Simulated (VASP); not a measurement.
Here is a VASP 6.6.1 calculation.

The input INCAR:

```
PREC = Accurate ; ENCUT = 600
EDIFF = 1E-8 ; ISMEAR = -1
SIGMA = 0.15 ; LREAL = F
LASPH = T ; NELM = 120
ALGO = Normal ; ISIF = 3
LWAVE = F ; LCHARG = T
GGA = PS ; IBRION = 6
NFREE = 2 ; POTIM = 0.015
NSW = 1 ; GGA_COMPAT = F
```

KPOINTS

```
Automatic mesh
0
Gamma
  2 2 1
```

The input POSCAR:

```
Ti2O
1.0
    2.9533177977      0.0000000000      0.0000000000
   -1.4766588989      2.5576482382      0.0000000000
    0.0000000000      0.0000000000      4.7292180359
Ti O
2 1
Direct
    0.6666666667      0.3333333333      0.2620928277
    0.3333333333      0.6666666667      0.7379071723
    0.0000000000      0.0000000000      0.0000000000
```

Potentials or basis: VASP PAW PBE potentials, release 64 (Ti_sv, O).

Run with:

```sh
$ cat potpaw_PBE.64/Ti_sv/POTCAR potpaw_PBE.64/O/POTCAR > POTCAR
$ mpirun -np 1 vasp_std > vasp.out
```

Problem. What does it give for the Voigt bulk modulus?

Solution. 205 GPa.

Problem. Predict the highest phonon frequency at Γ, LO-TO splitting left out.

Solution. 328 cm⁻¹.

Problem. Predict the most unstable mode.

Solution. 263i cm⁻¹.

Phonon frequencies in cm⁻¹ (negative: imaginary):
```csv
q point,frequencies
"(0.000, 0.000, 0.000)",-263 -263 -157 -157 -1 1 1 272 328
```

Caveat: the k points lie up to 1.33 Å⁻¹ apart, too coarse for converged energies, forces and pressures; the cell is under stress, which shifts elastic constants; some modes are imaginary; the elastic tensor has a negative eigenvalue, so either the cell is unstable as it stands or the mesh is too thin; the PAW data sets were made with another functional, which shifts forces and pressure a little.

Timing: the PBEsol elastic-constant run behind this (3 atoms in its input) took 2.9 min of wall time on one MPI rank of Intel Xeon 8481C. The host was shared with other jobs, which can slow a run.

A closer look at the VASP input:

The output of the VASP run above holds a warning:

```
Your highest band is occupied at some k-points! Unless you are
performing a calculation for an insulator or semiconductor, without
unoccupied bands, you have included TOO FEW BANDS!! Please increase
the parameter NBANDS in file INCAR to ensure that the highest band
is unoccupied at all k-points. It is always recommended to include
a few unoccupied bands to accelerate the convergence of
molecular-dynamics runs (even for insulators or semiconductors),
since the presence of unoccupied bands improves wavefunction
prediction and helps to suppress 'band-crossings'.
```

With 19 bands the highest one wasn't always empty. A run without an empty band can't tell whether further states should be occupied, and if they should, its results are off.

The run was repeated with this line in the INCAR, all else as before:

```
NBANDS = 27
```

The warning no longer appears.

|  | first run | second run |
| --- | --- | --- |
| lowest mode of the calculated cell (cm⁻¹) | -263 | -253 |
| highest mode of the calculated cell (cm⁻¹) | 328 | 327 |

A negative frequency stands for an imaginary one. Here the values hardly move, which could only be known by checking.

Both runs used VASP 6.6.1, the later one in a build with local bug fixes. The second took 145 s on one core of an Intel Xeon Platinum 8375C, on a shared host.
